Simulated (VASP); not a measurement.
# MgO (I4/mmm) in VASP: further runs

The runs below take MgO through single point, with PBEsol.

Everything below comes from runs of VASP 6.6.1. Logs are shortened: lines on timing, memory, paths and dates and some standing lists are left out, and cuts for length are marked.

**1. The cell of the first run**

It takes space group I4/mmm (No. 139, tetragonal). Conventional cell: a = 2.925 Å, b = 2.925 Å, c = 4.550 Å, α = 90.00°, β = 90.00°, γ = 90.00°. Within 2.7 Å of Mg (site symmetry 4/mmm) lie 6 O at 2.07 to 2.28 Å. Within 2.7 Å of O (site symmetry 4/mmm) lie 6 Mg at 2.07 to 2.28 Å.

**2. Single point, PBEsol**

The input, INCAR:

```
ALGO = Normal ; EDIFF = 1E-6
ENCUT = 520 ; GGA = PS
ISIF = 2 ; ISMEAR = 0
LASPH = T ; LCHARG = F
LREAL = F ; LWAVE = F
NBANDS = 11 ; NELM = 60
PREC = Accurate ; SIGMA = 0.05
```

The input, KPOINTS:

```
k-points
0
Gamma
  10 10 10
```

The input, POSCAR:

```
MgO
1.0
    0.0000000000      2.0683823780      2.2752206158
    2.0683823780      0.0000000000      2.2752206158
    2.0683823780      2.0683823780      0.0000000000
Mg O
1 1
Direct
    0.0000000000      0.0000000000      0.0000000000
    0.5000000000      0.5000000000      0.5000000000
```

Potentials or basis: VASP PAW PBE potentials, release 64 (Mg, O).

Launch:

```sh
cat potpaw_PBE.64/Mg/POTCAR potpaw_PBE.64/O/POTCAR > POTCAR
mpirun -np 1 vasp_std > vasp.out
```

OUTCAR:

```text
EDIFF = 1E-6
   ENCUT = 520
   GGA = PS
   ISIF = 2
   ISMEAR = 0
   LASPH = T
   LREAL = F
   NELM = 60
   PREC = Accurate

 ion  position               nearest neighbor table
   1  0.000  0.000  0.000-   2 2.07   2 2.07   2 2.07   2 2.07   2 2.28   2 2.28
   2  0.500  0.500  0.500-   1 2.07   1 2.07   1 2.07   1 2.07   1 2.28   1 2.28

  LATTYP: Found a body centered tetragonal cell.
 ALAT       =     2.9251344111
 C/A-ratio  =     1.5556349186

  Lattice vectors:

 A1 = (  -2.0683823780,   0.0000000000,   2.2752206158)
 A2 = (   2.0683823780,   0.0000000000,   2.2752206158)
 A3 = (   0.0000000000,   2.0683823780,  -2.2752206158)

Analysis of symmetry for initial positions (statically):
=====================================================================
 Subroutine PRICEL returns:
 Original cell was already a primitive cell.

 Routine SETGRP: Setting up the symmetry group for a
 body centered tetragonal supercell.

 Subroutine GETGRP returns: Found 16 space group operations
 (whereof 16 operations were pure point group operations)
 out of a pool of 16 trial point group operations.

The static configuration has the point symmetry D_4h.

Analysis of symmetry for dynamics (positions and initial velocities):
=====================================================================
 Subroutine PRICEL returns:
 Original cell was already a primitive cell.

 Routine SETGRP: Setting up the symmetry group for a
 body centered tetragonal supercell.

 Subroutine GETGRP returns: Found 16 space group operations
 (whereof 16 operations were pure point group operations)
 out of a pool of 16 trial point group operations.

The dynamic configuration has the point symmetry D_4h.

 Subroutine INISYM returns: Found 16 space group operations
 (whereof 16 operations are pure point group operations),
 and found     1 'primitive' translations

----------------------------------------------------------------------------------------

                                     Primitive cell

  volume of cell :      19.4677

  direct lattice vectors                    reciprocal lattice vectors
     0.000000000  2.068382378  2.275220616    -0.241734800  0.241734800  0.219758909
     2.068382378  0.000000000  2.275220616     0.241734800 -0.241734800  0.219758909
     2.068382378  2.068382378  0.000000000     0.241734800  0.241734800 -0.219758909

  length of vectors
     3.074871463  3.074871463  2.925134411     0.406405469  0.406405469  0.406405469

  position of ions in fractional coordinates (direct lattice)
     0.000000000  0.000000000  0.000000000
     0.500000000  0.500000000  0.500000000

  ion indices of the primitive-cell ions
   primitive index   ion index
                 1           1
                 2           2

----------------------------------------------------------------------------------------

 KPOINTS: k-points

Automatic generation of k-mesh.
 Grid dimensions read from file:
 generate k-points for:   10   10   10

 Generating k-lattice:

  Cartesian coordinates                     Fractional coordinates (reciprocal lattice)
    -0.024173480  0.024173480  0.021975891     0.100000000  0.000000000  0.000000000
     0.024173480 -0.024173480  0.021975891     0.000000000  0.100000000  0.000000000
     0.024173480  0.024173480 -0.021975891    -0.000000000 -0.000000000  0.100000000

  Length of vectors
     0.040640547  0.040640547  0.040640547

  Shift w.r.t. Gamma in fractional coordinates (k-lattice)
     0.000000000  0.000000000  0.000000000

 Subroutine IBZKPT returns following result:
 ===========================================

 Found    102 irreducible k-points:

 Following reciprocal coordinates:
            Coordinates               Weight
  0.000000  0.000000  0.000000      1.000000
  0.100000 -0.000000  0.000000      8.000000
  0.200000 -0.000000  0.000000      8.000000
  0.300000  0.000000  0.000000      8.000000
  0.400000  0.000000  0.000000      8.000000
  0.500000  0.000000  0.000000      4.000000
[... 16 lines left out ...]
  0.300000  0.300000  0.000000      2.000000
  0.400000  0.300000  0.000000      8.000000
 [... further k-points ...]
   k-points           NKPTS =    102   k-points in BZ     NKDIM =    102   number of bands    NBANDS=     11
   number of dos      NEDOS =    301   number of ions     NIONS =      2
   total plane-waves  NPLWV =  13824
   dimension x,y,z NGX =    24 NGY =   24 NGZ =   24
   dimension x,y,z NGXF=    48 NGYF=   48 NGZF=   48
   ions per type =               1   1
   NGX,Y,Z   is equivalent  to a cutoff of  12.98, 12.98, 13.64 a.u.
   NGXF,Y,Z  is equivalent  to a cutoff of  25.95, 25.95, 27.28 a.u.
 SYSTEM =  unknown system
   PREC   = accura    normal or accurate (medium, high low for compatibility)
   ISTART =      0    job   : 0-new  1-cont  2-samecut
   ICHARG =      2    charge: 1-file 2-atom 10-const
   ISPIN  =      1    spin polarized calculation?
   LNONCOLLINEAR =      F non collinear calculations
   LSORBIT =      F    spin-orbit coupling
   LASPH  =      T    aspherical Exc in radial PAW
   ENCUT  =  520.0 eV  38.22 Ry    6.18 a.u.   5.72  5.72  5.44*2*pi/ulx,y,z
   NELM   =     60;   NELMIN=  2; NELMDL= -5     # of ELM steps
   EDIFF  = 0.1E-05   stopping-criterion for ELM
   LREAL  =      F    real-space projection
   EDIFFG = 0.1E-04   stopping-criterion for IOM
   NSW    =      0    number of steps for IOM
   IBRION =     -1    ionic relax: 0-MD 1-quasi-New 2-CG
   NFREE  =      0    steps in history (QN), initial steepest desc. (CG)
   ISIF   =      2    stress and relaxation
   ISYM   =      2    0-nonsym 1-usesym 2-fastsym
   POTIM  = 0.5000    time-step for ionic-motion
   TEBEG  =    0.0;   TEEND  =   0.0 temperature during run
   PSTRESS=    0.0 pullay stress
   NELECT =       8.0000    total number of electrons
   NUPDOWN=      -1.0000    fix difference up-down
   EMIN   =  10.00;   EMAX   =-10.00  energy-range for DOS
   EFERMI =   0.00;   METHOD = LEGACY
   ISMEAR =     0;   SIGMA  =   0.05  broadening in eV -4-tet -1-fermi 0-gaus
   EFERMI_NEDOS =   21; number of points for ismear=-14 and -15
   IALGO  =     38    algorithm
   IMIX   =      4    mixing-type and parameters
     AMIX     =   0.40;   BMIX     =  1.00
     AMIX_MAG =   1.60;   BMIX_MAG =  1.00
  volume/ion in A,a.u.               =       9.73        65.69
  Fermi-wavevector in a.u.,A,eV,Ry     =   1.217119  2.300022 20.155386  1.481379
  Thomas-Fermi vector in A             =   2.352450
   LORBIT       =      0    0 simple, 1 ext, 2 COOP (PROOUT), +10 PAW based schemes
   GGA     = PS    functional components
   LHFCALC =     F    Hartree Fock is set to
   AEXX    =    0.0000 exact exchange contribution
   IVDW    =     0    specifies the selected vdW correction
   LEPSILON=     F    determine dielectric tensor
   LRPA    =     F    only Hartree local field effects (RPA)
 non-spin polarized calculation
 Gauss-broadening in eV      SIGMA  =   0.05
  energy-cutoff  :      520.00
  volume of cell :       19.47
 maximum number of plane-waves:       549
   NGX = 11   NGY = 11   NGZ = 11

 number of electron       8.0000001 magnetization

 Free energy of the ion-electron system (eV)
  ---------------------------------------------------
  ext. energy  EPLUGINS =         0.00000000
  ---------------------------------------------------
  free energy    TOTEN  =       -12.44377647 eV

  energy without entropy =      -12.44377647  energy(sigma->0) =      -12.44377647

 E-fermi :   3.1391     XC(G=0): -11.0989

 val. band max:        2.8453244519   @ k =   0.0000   0.0000   0.0000
 cond. band min:       6.9498525971   @ k =   0.0000   0.0000   0.0000
 fundamental gap:      4.1045281452
 Fermi energy:         3.1391355999

 k-point     1 :       0.0000    0.0000    0.0000
  band No.  band energies     occupation
      1     -14.2619      2.00000
      2       2.6860      2.00000
      3       2.6860      2.00000
      4       2.8453      2.00000
      5       6.9499      0.00000
      6      17.5914      0.00000
      7      18.5978      0.00000
      8      18.5978      0.00000
      9      22.0184      0.00000
     10      22.3980      0.00000
     11      24.0864      0.00000

 k-point     2 :       0.1000   -0.0000    0.0000
  band No.  band energies     occupation
      1     -14.1610      2.00000
      2       2.0729      2.00000
      3       2.6386      2.00000
      4       2.7214      2.00000
      5       7.5875      0.00000
      6      16.9406      0.00000
      7      18.1239      0.00000
      8      18.8453      0.00000
      9      21.7219      0.00000
     10      23.5877      0.00000
     11      24.3047      0.00000

 k-point     3 :       0.2000   -0.0000    0.0000
  band No.  band energies     occupation
      1     -13.8843      2.00000
      2       0.7869      2.00000
      3       2.5071      2.00000
      4       2.5175      2.00000
      5       8.7825      0.00000
      6      15.4246      0.00000
      7      18.3185      0.00000
      8      19.4322      0.00000
      9      21.3850      0.00000
     10      23.2881      0.00000
     11      24.3214      0.00000

 k-point     4 :       0.3000    0.0000    0.0000
  band No.  band energies     occupation
      1     -13.5121      2.00000
      2      -0.4842      2.00000
      3       2.2627      2.00000
      4       2.3735      2.00000
      5       9.7382      0.00000
      6      14.6255      0.00000
      7      18.1575      0.00000
      8      19.8126      0.00000
      9      22.1541      0.00000
     10      23.2961      0.00000
     11      23.8978      0.00000
[... 239 lines left out ...]
 k-point    22 :      -0.2000    0.2000    0.0000
  band No.  band energies     occupation
      1     -13.3567      2.00000
      2      -0.5422      2.00000
      3       1.5456      2.00000
      4       2.3718      2.00000
      5      10.6644      0.00000
      6      13.7899      0.00000
      7      17.4686      0.00000
      8      20.9382      0.00000
      9      21.3773      0.00000
     10      23.5635      0.00000
     11      25.4747      0.00000

 k-point    23 :       0.3000    0.3000    0.0000
  band No.  band energies     occupation
      1     -13.4576      2.00000
      2      -0.3651      2.00000
      3       2.0062      2.00000
      4       2.0062      2.00000
      5      11.0449      0.00000
      6      13.3967      0.00000
      7      15.7994      0.00000
      8      20.7300      0.00000
      9      20.7300      0.00000
     10      27.3832      0.00000
     11      28.1717      0.00000

 k-point    24 :       0.4000    0.3000    0.0000
  band No.  band energies     occupation
      1     -13.2353      2.00000
      2      -0.7880      2.00000
      3       1.6119      2.00000
      4       1.8961      2.00000
      5      11.8422      0.00000
      6      13.1762      0.00000
      7      15.1173      0.00000
      8      21.0283      0.00000
      9      21.0404      0.00000
     10      27.8095      0.00000
     11      28.1273      0.00000

 [... further k-points ...]
[... 5 lines left out ...]
  --------------------------------------------------------------------------------------
  -------------------------------------------------------------------------------------
  Total        0.0783473      0.0783473     -1.5265171      0.0000000      0.0000000     -0.0000000
  in kB        6.4479158      6.4479158   -125.6310761      0.0000000      0.0000000     -0.0000000
  external PRESSURE =     -37.5784148 kB  Pullay stress =       0.0000000 kB

 VOLUME and BASIS-vectors are now :
 -----------------------------------------------------------------------------
  energy-cutoff  :      520.00
  volume of cell :       19.47
      direct lattice vectors                 reciprocal lattice vectors
     0.000000000  2.068382378  2.275220616    -0.241734800  0.241734800  0.219758909
     2.068382378  0.000000000  2.275220616     0.241734800 -0.241734800  0.219758909
     2.068382378  2.068382378  0.000000000     0.241734800  0.241734800 -0.219758909

 POSITION                                       TOTAL-FORCE (eV/Angst)
 -----------------------------------------------------------------------------------
      0.00000      0.00000      0.00000         0.000000     -0.000000      0.000000
      2.06838      2.06838      2.27522        -0.000000      0.000000      0.000000
 -----------------------------------------------------------------------------------
    total drift:                               -0.000000     -0.000000      0.000000

  FREE ENERGIE OF THE ION-ELECTRON SYSTEM (eV)
  ---------------------------------------------------
  free  energy   TOTEN  =       -12.4437764682 eV

  energy  without entropy=      -12.4437764682  energy(sigma->0) =      -12.44377647
```

Wall time 12 s (1 thread of Intel Xeon Platinum 8375C at 2.90GHz (Ice Lake), shared host); peak memory 0.15 GiB.

What came out:

- Free energy: -12.4438 eV
- Pressure: -3.8 GPa
- Band gap on the k mesh: 4.10 eV, direct

Caveat: the PAW data sets were made with another functional, which shifts forces and pressure a little.

**3. Single point, PBEsol**

The input, INCAR:

```
SYSTEM = MgO
  PREC = Accurate
  ENCUT = 520
  EDIFF = 1E-7
  ISMEAR = 0
  SIGMA = 0.05
  LREAL = .FALSE.
  LASPH = .TRUE.
  NELM = 80
  ALGO = Normal
  ISIF = 2
  LWAVE = .FALSE.
  LCHARG = .TRUE.
  GGA = PS
  LELF = .TRUE.
  LVHAR = .TRUE.
  NBANDS = 11
```

The input, KPOINTS:

```
regular mesh
0
G
  10 10 10
  0 0 0
```

The input, POSCAR:

```
MgO
1.0
    0.0000000000      2.4648506248      1.6021529061
    2.4648506248      0.0000000000      1.6021529061
    2.4648506248      2.4648506248      0.0000000000
Mg O
1 1
Direct
    0.0000000000      0.0000000000      0.0000000000
    0.5000000000      0.5000000000      0.5000000000
```

Potentials or basis: VASP PAW PBE potentials, release 64 (Mg, O).

Launch:

```sh
cat potpaw_PBE.64/Mg/POTCAR potpaw_PBE.64/O/POTCAR > POTCAR
mpirun -np 1 vasp_std > vasp.out
```

Run time: 18 s. Hardware: 1 thread of Intel Xeon Platinum 8375C at 2.90GHz (Ice Lake), shared host; peak memory 0.16 GiB.

It converged, with:

```
Free energy            : -9.6270 eV
Pressure               : 74.8 GPa
Band gap on the k mesh : 3.32 eV, indirect (the least direct gap lies 0.7 meV higher)
```

Stress tensor (GPa, compression positive):
```
 -7.40   0.00   0.00
  0.00  -7.40   0.00
  0.00   0.00 239.23
```

Levels at points of the mesh, in eV from the valence-band top:
```
           k point  band 1  band 2  band 3  band 4  band 5  band 6  band 7  band 8
(0.00, 0.00, 0.00)  -17.23   -0.33    0.00    0.00    3.32   15.03   16.50   16.50
(0.50, 0.00, 0.00)  -15.76   -4.21   -1.33   -0.95    7.23   11.09   12.73   18.70
(0.50, 0.50, 0.00)  -15.69   -2.52   -2.52   -2.05    6.55   12.43   15.78   15.78
(0.50, 0.00, 0.50)  -16.25   -4.42   -1.04    0.00    9.43   10.64   12.61   18.34
```

Caveat: the PAW data sets were made with another functional, which shifts forces and pressure a little.

[end of part 1 of 2]
